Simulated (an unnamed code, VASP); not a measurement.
# TiSe2: VASP beside the unnamed code, part 3 of 3

Aim: how closely do two programs agree when they are given the same cell, functional and k mesh? The cell is taken from a series of runs on this material, whose earlier steps may have relaxed, scaled, displaced or heated it; both programs get it as it stands.

VASP 6.6.1 and the unnamed code.

So far: Starting point; the unnamed code: zone-centre phonons, PBE, pair 1; VASP: zone-centre phonons, PBE, pair 1; Side by side.

### Step 5. The unnamed code: zone-centre phonons, PBE, pair 2

Level of this step: the unnamed code beside VASP: Kohn-Sham DFT, plane waves, PBE (unnamed code).

Second derivatives magnify differences that forces hide, and they need a tight electronic threshold.

The cell is taken from a series of runs on this material, whose earlier steps may have relaxed, scaled, displaced or heated it; both programs get it as it stands.

input.yaml

```yaml
crystal:
  lattice:
    - [3.4935676251, 0.0, 0.0]
    - [-1.7467838126, 3.0255183131, 0.0]
    - [0.0, 0.0, 30.46]
  atoms:
    - { symbol: Ti, position: [0.3333333333, 0.6666666667, 0.3282994091] }
    - { symbol: Se, position: [0.6666666667, 0.3333333333, 0.3814392028] }
    - { symbol: Se, position: [0.6666666667, 0.3333333333, 0.2751596153] }
  periodic: [true, true, false]
kpoints:
  mp_grid: { grid: [9, 9, 1] }
hamiltonian:
  xc: pbe
  pseudopotentials: { kind: paw, paw: { folder: soft_1 } }
scf:
  occupations: { method: fixed }
output:
  eigenvalues: true
phonons:
  method: dfpt
```

On the command line:

```console
dft run input.yaml --threads 4 --pin off --max-ram 16384MiB --backend cpu --events-out ev --progress --plain --runs-dir out
```

Numbers of over 12 decimals in the logs are rounded to 6 here.

Log:

```text
[...]
Crystal: 3 atoms, lattice volume = 321.958 Å³
Basis set: ecut = 420 eV, 6251 PW (Γ), exchange–correlation on 48×48×432 points (8 copies of the dense FFT grid, shifted against one another)
Bands: 27, of which v1, the nominal top of the filled ones, is band 22 counted from 1 (21 counted from 0)
Symmetry: 12 space group operations
[...]
k-point 2: bands = [... 18 lower, -7.7523, -6.8253, -6.7913, -6.4359, -5.1663, -3.4981, -3.4225, -3.3419, ... 1 higher]
  k-point 24: bands = [... 18 lower, -8.8421, -7.8179, -7.6396, -6.4674, -5.3232, -3.6824, -3.6004, -3.1229, ... 1 higher]
[...]
ASR residual: 5.606e-5 → 0.000e0 eV/Å²; symmetrization residual: 1.546e-5 eV/Å²
[...]
ASR residual per site (eV/Å²): 4.20e-5 5.61e-5 5.02e-5
  Γ frequencies (cm⁻¹): 0.00 0.00 0.00 63.26 63.26 211.88 224.67 224.67 295.63
[...]
[key lines of the parts left out:]
SCF converged after 12 iterations
Free energy (F): -13440.854217 eV
Fermi energy:    -6.172241 eV
```

The job ended after 53 s (4 threads of Arm Neoverse V1, shared host; peak memory 1.2 GiB).

### Step 6. VASP: zone-centre phonons, PBE, pair 2

The same cell, functional and mesh now go to VASP, with its own data sets.

INCAR

```
SYSTEM = TiSe2
PREC = Accurate
ENCUT = 500
EDIFF = 1E-08
NELM = 120
ISMEAR = 0
SIGMA = 0.01
LREAL = .FALSE.
ALGO = Normal
GGA = PE
NBANDS = 18
LASPH = .TRUE.
LORBIT = 11
LWAVE = .FALSE.
LCHARG = .FALSE.
ISIF = 2
LDIPOL = .TRUE.
IDIPOL = 3
DIPOL = 0.5 0.5 0.328
LVHAR = .TRUE.
IBRION = 8
GGA_COMPAT = .FALSE.
EFERMI = MIDGAP
NELMDL = -8
KPAR = 2
```

POSCAR

```
TiSe2
1.0
    3.4935676251      0.0000000000      0.0000000000
   -1.7467838126      3.0255183131      0.0000000000
    0.0000000000      0.0000000000     30.4600000000
Ti Se
1 2
Direct
    0.3333333333      0.6666666667      0.3282994091
    0.6666666667      0.3333333333      0.3814392028
    0.6666666667      0.3333333333      0.2751596153
```

KPOINTS

```
Automatic mesh
0
Gamma
9 9 1
0 0 0
```

PAW data sets: Ti_sv and Se (PBE family, release 64).

On the command line:

```console
mpirun -np 2 vasp_std
```

Log:

```text
[... set-up lines as in an earlier step ...]
 entering main loop
       N       E                     dE             d eps       ncg     rms          rms(c)
DAV:   1     0.163796876114E+03    0.16380E+03   -0.10113E+04   528   0.952E+02
DAV:   2     0.199404117639E+01   -0.16180E+03   -0.15875E+03   618   0.230E+02
DAV:   3    -0.198741475501E+02   -0.21868E+02   -0.21774E+02   734   0.812E+01
DAV:   4    -0.208616040947E+02   -0.98746E+00   -0.98511E+00   630   0.164E+01
[...]
DAV:  29    -0.178427017052E+02   -0.50112E-07    0.82872E-10   300   0.129E-04    0.291E-05
DAV:  30    -0.178427017226E+02   -0.17372E-07    0.10703E-09   264   0.805E-05    0.129E-05
DAV:  31    -0.178427017250E+02   -0.24725E-08    0.11939E-09   262   0.302E-05
   1 F= -.17842702E+02 E0= -.17842702E+02  d E =0.000000E+00
 Linear response reoptimize wavefunctions to high precision
DAV:   1    -0.178427017271E+02   -0.20809E-08    0.12280E-09   278   0.193E-05
DAV:   2    -0.178427017271E+02    0.49113E-10    0.12261E-09   258   0.682E-06
[...]
RMM:  13    -0.758722587229E-01    0.17108E-06    0.65245E-08  3887   0.218E-04    0.145E-05
RMM:  14    -0.758722820886E-01   -0.23366E-07   -0.49043E-09  3954   0.123E-04    0.943E-06
RMM:  15    -0.758722821459E-01   -0.57215E-10    0.12037E-08  3983   0.712E-05    0.627E-06
 first order change of Fermi-energy   0.64059E+00
 force on displaced ion       2 direction 1 :  -2.311   0.004   0.005
 Linear response progress:
  Degree of freedom:   4/  4
       N       E                     dE             d eps       ncg     rms          rms(c)
RMM:   1    -0.159213643378E+00   -0.15921E+00   -0.17721E-01   940   0.252E+00
RMM:   2    -0.119957441051E+00    0.39256E-01   -0.19471E-02   849   0.646E-01    0.230E-01
RMM:   3    -0.117053655357E+00    0.29038E-02   -0.14285E-02   843   0.450E-01    0.207E-01
RMM:   4    -0.114942577982E+00    0.21111E-02   -0.17611E-03   823   0.256E-01    0.663E-02
[...]
RMM:  19    -0.115453685646E+00    0.33103E-06   -0.16702E-07  1041   0.737E-05    0.622E-06
RMM:  20    -0.115453524956E+00    0.16069E-06   -0.13594E-07  1021   0.468E-05    0.219E-06
RMM:  21    -0.115453526255E+00   -0.12997E-08   -0.43134E-08  1063   0.250E-05    0.263E-06
 first order change of Fermi-energy   0.10268E+01
 force on displaced ion       2 direction 3 :   0.000  -0.000  -4.901
 Linear response finished
```

Parts of OUTCAR (step 6):

```text
  Total        0.0324758      0.0324758      0.0596354     -0.0000000      0.0000000     -0.0000000
  in kB        0.1616111      0.1616111      0.2967672     -0.0000000      0.0000000     -0.0000000
  external PRESSURE =       0.2066632 kB  Pullay stress =       0.0000000 kB

 POSITION                                       TOTAL-FORCE (eV/Angst)
 -----------------------------------------------------------------------------------
     -0.00000      2.01701     10.00000        -0.000000     -0.000000      0.000000
      1.74678      1.00851     11.61864         0.000000     -0.000000      0.022071
      1.74678      1.00851      8.38136         0.000000      0.000000     -0.022071
 -----------------------------------------------------------------------------------
    total drift:                                0.000000     -0.000000      0.000009

[... 2 further parts left out ...]
```

### Step 7. Differences

What differs besides the data sets and the points named for the pairs above, as far as they apply: the data sets hold 44 valence electrons in the unnamed code (on its PAW soft_1 files) and 24 in VASP. Total energies have different zeros and are not compared.

The two programs side by side:

```csv
quantity,unnamed code,VASP,difference
frequency 1 of the sorted lists (cm⁻¹),0.0,-136.6,+136.6
```

That frequency is where the two lists differ most. Here are all the zone-centre modes by rising frequency (cm⁻¹; imaginary ones negative). Three are rigid translations and should lie at zero:

```csv
program,modes
unnamed code,"0.0, 0.0, 0.0, 63.3, 63.3, 211.9, 224.7, 224.7, 295.6"
VASP,"-136.6, 0.0, 0.0, 63.8, 63.8, 212.5, 225.5, 225.5, 424.6"
```

Not compared: the zone-centre modes one by one (VASP has an acoustic mode far from zero). Where the cell holds vacuum, a pressure given here is an average over it and none of the material.

### Step 8. Summary of results

| Property | Result |
| --- | --- |
| difference in frequency 1 of the sorted lists (zone-centre phonons, PBE, pair 1) | 137 cm⁻¹ |
| difference in frequency 1 of the sorted lists (zone-centre phonons, PBE, pair 2) | 137 cm⁻¹ |

**Reading.** The difference in frequency 1 of the sorted lists is 137 cm⁻¹ (zone-centre phonons, PBE, pair 1). The data sets hold unlike numbers of valence electrons (44 in the unnamed code and 24 in VASP), so part of the differences may come from the potentials. What causes the difference of the zone-centre phonons, PBE, pair 1 pair stays open here. What causes the difference of the zone-centre phonons, PBE, pair 2 pair stays open here. Such differences can come from data sets, numerical settings and the points named under the comparisons, not from the functional's error against experiment.

### Correction: the dipole correction in a response run

Step 3, named below, is in an earlier part.

The input of VASP's phonon run in step 3 combines linear response (IBRION = 8) with the dipole correction (LDIPOL). VASP doesn't warn of that, but in this version the combination can spoil the modes that move atoms along the normal. The modes show it: a free slab can be moved in any direction at no cost, so three of them must be zero, yet only two lie within 10 cm⁻¹ of zero.

The rerun leaves the dipole correction out. Changes to INCAR:

```diff
-LDIPOL = .TRUE.
-IDIPOL = 3
-DIPOL = 0.5 0.5 0.328
-LVHAR = .TRUE.
-KPAR = 2
+KPAR = 4
```

KPAR shares the k points among the ranks. The runs of the test:

| run | LDIPOL |
| --- | --- |
| first run | on |
| rerun | off |
| finite displacements | on |

The modes in cm⁻¹, with imaginary ones negative and each column sorted, so that a row need not be the same vibration throughout:

| no. | first run | rerun | finite displacements |
| --- | --- | --- | --- |
| 1 | -136.9 | -0.1 | -0.1 |
| 2 | -0.1 | -0.1 | 0.0 |
| 3 | -0.1 | -0.1 | 0.0 |
| 4 | 64.9 | 64.8 | 64.7 |
| 5 | 67.8 | 67.8 | 67.8 |
| 6 | 213.0 | 212.8 | 212.8 |
| 7 | 222.6 | 222.5 | 222.6 |
| 8 | 226.7 | 226.7 | 226.8 |
| 9 | 428.4 | 300.5 | 300.7 |

Finite displacements (IBRION = 6) are an independent check, and do work with the dipole correction. Row by row, the rerun and that check differ by at most 0.3 cm⁻¹. Differences are taken before rounding. The first run was on 2 MPI ranks of Intel Xeon 6975P-C (Granite Rapids), shared host. The new runs used another build of VASP 6.6.1, on 4 MPI ranks of AMD EPYC (Zen 4) in a virtual machine, shared host.

Other runs of this study shared this setting, and were rerun too (modes are numbered from the lowest):

| run | quantity | first | rerun |
| --- | --- | --- | --- |
| PBE phonon run (step 6) | mode 1 (cm⁻¹) | -136.6 | -0.1 |
|  | mode 9 (cm⁻¹) | 424.6 | 296.6 |

Row by row, the first run and the rerun differ most at no. 1 (-136.9 against -0.1 cm⁻¹) and no. 9 (428.4 against 300.5 cm⁻¹). These values supersede the first ones. Other numbers and conclusions above still rest on the first settings, and may be off too.

[Lines on the potential files, build, host, timing and source positions are cut from VASP's logs without a mark.]

[Logs are printed without paths, hosts, clocks, repeated set-up lines and the standing remarks that a program may print on its own settings, such as how far it seeks lower states.]

[Hosts, paths, dates, database ids (printed as entryN), source tags and the programs' standing remarks are cut or masked in the printed files.]

[VASP runs that did not converge can be left out without a line of their own.]
